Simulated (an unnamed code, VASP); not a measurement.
# GaP in two plane-wave programs, part 2 of 2

Wanted: the spread between two codes on one cell, functional and k mesh.

VASP 6.6.1 and the unnamed code.

So far: The structure; VASP: dielectric response, LDA.

## (3) the unnamed code: dielectric response, LDA

Level of this step: the unnamed code beside VASP: Kohn-Sham DFT, plane waves, LDA (unnamed code).

The unnamed code runs on its default PAW (the set named soft_2) files.

The same cell, functional (in two slightly different forms) and mesh now go to the unnamed code, which takes its cutoff from its data sets.

File input.yaml:

```yaml
crystal:
  lattice:
    - [0.0, 2.7255, 2.7255]
    - [2.7255, 0.0, 2.7255]
    - [2.7255, 2.7255, 0.0]
  atoms:
    - { symbol: Ga, position: [0.0, 0.0, 0.0] }
    - { symbol: P, position: [0.25, 0.25, 0.25] }
hamiltonian:
  xc: lda
  pseudopotentials: { kind: paw }
kpoints:
  mp_grid: { grid: [10, 10, 10] }
scf:
  occupations: { method: fixed }
dielectric:
  method: response
```

Command:

```bash
dft run input.yaml --threads 2 --pin off --max-ram 4608MiB --backend cpu --events-out ev --progress --plain --runs-dir out
```

Numbers of over 12 decimals in the logs are rounded to 6 here.

The log of the run:

```text
Engine: dft, x86_64-unknown-linux-gnu
Pseudopotentials: kind: paw
Pseudopotential: Ga, paw, valence charge 13, recommended cutoff 420 eV (normal), Ga.paw
Pseudopotential: P, paw, valence charge 5, recommended cutoff 420 eV (normal), P.paw
Functional definition: SPW92
  exchange = slater_x
  correlation = pw_c
Crystal: 2 atoms, lattice volume = 40.492 Å³
Basis set: ecut = 420 eV, 749 PW (Γ), exchange–correlation on 54×54×54 points (8 copies of the dense FFT grid, shifted against one another)
Bands: 13, of which v1, the nominal top of the filled ones, is band 9 counted from 1 (8 counted from 0)
Symmetry: 24 space group operations
k-points: 171 of 1000 (irreducible under 4 space group operations, time reversal used)
Non-local potential: Ga, projectors of the file, l = 0: 2, l = 1: 2, l = 2: 3, l = 3: 1
Non-local potential: P, projectors of the file, l = 0: 2, l = 1: 2, l = 2: 2
PAW form: soft (Blöchl's): semilocal exchange-correlation on the pseudo side does not see the compensation charge
PAW frozen core: Ga, regenerated for the run's functional, and the local potential with it (the file was generated under x = pbe(κ = 0.804, μ = 0.219515), c = pbe(β = 0.066725))
PAW frozen core: P, regenerated for the run's functional, and the local potential with it (the file was generated under x = pbe(κ = 0.804, μ = 0.219515), c = pbe(β = 0.066725))
PAW one-centre angular grid: Ga, 590 points (default); XC on 64 Gauss nodes
PAW one-centre angular grid: P, 110 points (default); XC on 64 Gauss nodes
Initial density: superposition of atomic densities (neutral atoms: chi_scale 0, normalization atom), corrected by the library's trained network
Initial wavefunctions: pseudopotential atomic-orbital guess
Functional: x = slater, c = lda
SCF iter   1: F=—  HF=-4433.762588 eV  |F-HF|=—  |Δ(HF+E_count)|=         —  Δρ=6.43e-3  dr2=1.74e-2  ethr=1.77e-3  ⟨swp⟩=5.0  Hψ=11718  notcnv=0  defer=322
preconditioner: auto → none  [insulator: Δε(μ)=1.396 eV  Ē_g=15.497 eV  n_scr=14 (ndim 8)  ℏωp=24.8 eV  f_vac=0.011  ε∞_Penn≈3.6]
SCF iter   2: F=—  HF=-4433.756743 eV  |F-HF|=—  |Δ(HF+E_count)|=   5.85e-3  Δρ=3.08e-3  dr2=1.73e-3  ethr=9.65e-5  ⟨swp⟩=2.8  Hψ=4430  notcnv=0  defer=335
SCF iter   3: F=—  HF=-4433.756293 eV  |F-HF|=—  |Δ(HF+E_count)|=   4.50e-4  Δρ=1.00e-3  dr2=3.06e-4  ethr=9.59e-6  ⟨swp⟩=2.8  Hψ=4331  notcnv=0  defer=333
SCF iter   4: F=—  HF=-4433.756189 eV  |F-HF|=—  |Δ(HF+E_count)|=   1.04e-4  Δρ=3.74e-4  dr2=2.57e-5  ethr=1.70e-6  ⟨swp⟩=2.0  Hψ=4152  notcnv=0  defer=313
SCF iter   5: F=—  HF=-4433.756185 eV  |F-HF|=—  |Δ(HF+E_count)|=   3.36e-6  Δρ=2.01e-5  dr2=1.03e-7  ethr=1.43e-7  ⟨swp⟩=2.9  Hψ=3799  notcnv=0  defer=266
SCF iter   6: F=—  HF=-4433.756184 eV  |F-HF|=—  |Δ(HF+E_count)|=   1.15e-6  Δρ=4.25e-6  dr2=9.04e-9  ethr=5.72e-10  ⟨swp⟩=2.8  Hψ=3916  notcnv=0  defer=263
SCF iter   7: F=-4433.756184 eV  HF=-4433.756184 eV  |F-HF|=1.03e-10  |Δ(HF+E_count)|=   2.52e-9  Δρ=6.72e-7  dr2=9.79e-11  ethr=1.00e-12  ⟨swp⟩=6.1  Hψ=12831  notcnv=0
SCF 1 converged in 7 iterations: F = -4433.756184 eV  dr2 = 9.79e-11
  greatest PAW one-centre occupation: 0.994 electrons in one spin orbital (limit 2), on the Ga atom at site 0 (counted from 0), in its partial waves of l = 2
NSCF: frozen V_eff on 2 k-points
DFPT response loops at Γ: preconditioner auto → none (the input reference at scf.mixing.eps_inf says where Resta's filter doesn't serve); β = 0.50; Broyden in place of MSR1
── the response to a field inside a basis, on 12×12×12 k-points: an SCF that follows is theirs, and a resumed run solves both again ──
Bands: 10, of which v1, the nominal top of the filled ones, is band 9 counted from 1 (8 counted from 0)
k-points: 182
Initial density: handed on by an earlier stage of this run
Initial wavefunctions: pseudopotential atomic-orbital guess (no wavefunctions were taken with the density)
Eigensolver: Dense (182 Hₖ)
SCF iter   1: F=—  HF=-4433.755732 eV  |F-HF|=—  |Δ(HF+E_count)|=         —  Δρ=1.49e-4  dr2=3.10e-6  ethr=1.00e-1
preconditioner: auto → none  [insulator: Δε(μ)=1.525 eV  Ē_g=13.136 eV  n_scr=14 (ndim 8)  ℏωp=24.8 eV  f_vac=0.005  ε∞_Penn≈4.6]
SCF iter   2: F=—  HF=-4433.755731 eV  |F-HF|=—  |Δ(HF+E_count)|=   7.90e-7  Δρ=1.04e-4  dr2=1.63e-6  ethr=1.72e-8
SCF iter   3: F=—  HF=-4433.755731 eV  |F-HF|=—  |Δ(HF+E_count)|=   3.01e-7  Δρ=2.15e-5  dr2=1.37e-7  ethr=9.07e-9
SCF iter   4: F=-4433.755731 eV  HF=-4433.755731 eV  |F-HF|=7.20e-9  |Δ(HF+E_count)|=   2.18e-7  Δρ=4.45e-6  dr2=7.01e-9  ethr=7.60e-10
SCF 1 converged in 4 iterations: F = -4433.755731 eV  dr2 = 7.01e-9
DFPT response loops at Γ: mixed as the last ones told, above
SCF converged after 7 iterations
Free energy (F): -4433.756184 eV
Harris-Foulkes:  -4433.756184 eV  (|F-HF|=1.03e-10)
Internal energy: -4433.756184 eV  (E = F + TS)
E sigma→0 (E₀):  -4433.756184 eV
Fermi energy:    6.836258 eV
--- Per-component energies (eV) ---
  E_band       = -64.504747
  E_kinetic    = 186.616833
  E_local      = -2206.094388  (includes V_loc(G=0)·N_el)
  E_nonlocal   = 461.991010
  E_hartree    = 1017.458243
  E_xc         = -130.092028
  E_vxc        = -119.624753  (∫ρ·V_xc dr)
  E_paw        = -2452.957029  (= ΣΔE_a)
  E_vpaw       = -422.310232  (= ΣTr[D̂ρ^β])
  E_aug_tail   = -0.000116  (compensation charges beyond the density's cutoff)
  E_ewald      = -1312.524540
  E_core_change = 1.845831  (= ΣΔE_core)
  E_smearing   = -0.000000  (= −TS)
  E_closure    = 0.000000  (closes the sum)
  Σ components = -4433.756184   (vs F -4433.756184, Δ=0.00e0)
--- Band table (eV; the first three rows and the last of 171) ---
  k-point 0: bands = [... 5 lower, -5.6808, 6.8363, 6.8363, 6.8363, 8.4432, 10.6236, 10.6236, 10.6236]
  k-point 1: bands = [... 5 lower, -5.5509, 5.6072, 6.6788, 6.6788, 9.0547, 10.8622, 10.8622, 10.9279]
  k-point 2: bands = [... 5 lower, -5.1736, 3.7861, 6.3395, 6.3395, 8.9919, 11.3229, 11.3229, 12.2185]
  k-point 170: bands = [... 5 lower, -2.7287, 0.2856, 2.9967, 3.8800, 10.9629, 11.5929, 12.6436, 13.7751]
--- Dielectric response (ions clamped): 3 representative field directions + reference, inside a basis on a mesh of 1728 k-points (Σ response iterations 15) ---
  ε∞ (high-frequency dielectric tensor):
       10.919927    -0.000000     0.000000
       -0.000000    10.919927     0.000000
        0.000000     0.000000    10.919927
  Born effective charges Z* (e; rows j = field, columns β = displacement):
    site 0:
         2.10192   -0.00000   -0.00000
         0.00000    2.10192    0.00000
        -0.00000    0.00000    2.10192
    site 1:
        -2.10192    0.00000    0.00000
        -0.00000   -2.10192   -0.00000
         0.00000   -0.00000   -2.10192
  Z* charge neutrality: 1.205e-4 e pre-enforcement
  solved inside a basis spanned on kpoints, on 12×12×12 k-points transformed towards the longest dipole: ε∞ is read to err by 3.0e-2, Z* by 1.4e-2 e (field_mesh: kpoints solves on kpoints); Z* is corrected for what the basis lacks
```

It took 22 s on 2 threads of Intel Xeon Platinum 8488C (Sapphire Rapids), shared host; peak memory 0.67 GiB.

## (4) Differences

Known differences besides the potentials themselves: the two LDA forms differ slightly; VASP's response is taken on the typed mesh, the unnamed code refines its own for the field response alone; the cutoff is 420 eV in the unnamed code and 450 eV in VASP; VASP's log shows a relativistic correction to its local exchange, the unnamed code's none. Total energies have different zeros and are not compared.

Compared:

| quantity | unnamed code | VASP | difference |
| --- | --- | --- | --- |
| ε∞ xx | 10.92 | 11.23 | -2.76 % |
| ε∞ yy | 10.92 | 11.23 | -2.76 % |
| ε∞ zz | 10.92 | 11.23 | -2.76 % |
| Born charge of Ga1 (mean of the diagonal) (e) | 2.10 | 2.13 | -0.03 |
| Born charge of P2 (mean of the diagonal) (e) | -2.10 | -2.13 | +0.03 |

## (5) What came out

| Quantity | Value |
| --- | --- |
| difference in ε∞ xx (dielectric response, LDA) | -2.8 % |

The difference in ε∞ xx is -2.8 % (dielectric response, LDA), within the 5 % picked in this series as the mark of a large difference. Such differences can come from data sets, numerical settings and the points named under the comparisons, not from the functional's error against experiment.

## Correction: too coarse a k mesh for the dielectric tensor

The run discussed here is shown in an earlier part, not in this one.

The dielectric tensor of VASP's dielectric run of GaP at LDA comes from a 10×10×10 mesh. It converges far more slowly with the k mesh than the energy does, because the transitions with the least energy weigh most and often lie in a small part of the zone. VASP doesn't warn of that, so only denser meshes can show it.

The rerun has a denser mesh.

KPOINTS:

```
Automatic mesh
0
Gamma
20 20 20
0 0 0
```

The runs of the test:

| run | k mesh | ε∞ xx | Born charge xx of the first Ga (e) | Born charge xx of the first P (e) |
| --- | --- | --- | --- | --- |
| first run | 10×10×10 | 11.230 | 2.133 | -2.133 |
| the same again | 10×10×10 | 11.230 | 2.133 | -2.133 |
| test | 15×15×15 | 10.876 | 2.115 | -2.115 |
| rerun | 20×20×20 | 10.843 | 2.114 | -2.114 |

The last two rows agree within 0.033 in ε∞ and 0.001 e, so these results are converged in this setting to about that. The first run was on 16 MPI ranks of Intel Xeon Platinum 8488C (Sapphire Rapids), shared host. The new runs used another build of VASP 6.6.1, on 16 MPI ranks of AMD EPYC (Zen 4) in a virtual machine, shared host.

ε∞ xx goes from 11.230 to 10.843 (-3.4 %). These values supersede the first ones. Other numbers and conclusions above still rest on the first settings, and may be off too.

Beside the unnamed code, whose run is unchanged and keeps its own mesh (differences are the unnamed code less VASP):

| quantity | unnamed code | VASP, first | VASP, rerun | difference, first | difference, rerun |
| --- | --- | --- | --- | --- | --- |
| ε∞ xx | 10.920 | 11.230 | 10.843 | -0.310 | +0.077 |
| mean Born charge of the first Ga (e) | 2.102 | 2.133 | 2.114 | -0.031 | -0.012 |
| mean Born charge of the first P (e) | -2.102 | -2.133 | -2.114 | +0.031 | +0.012 |

The rerun lies closer to the unnamed code in every row, so VASP's set-up was at least part of the first difference there.

[Lines on the potential files, build, host, timing and source positions are cut from VASP's logs without a mark.]

[Logs are printed without paths, hosts, clocks, repeated set-up lines and the standing remarks that a program may print on its own settings, such as how far it seeks lower states.]

[Hosts, paths, dates, database ids (printed as entryN), source tags and the programs' standing remarks are cut or masked in the printed files.]
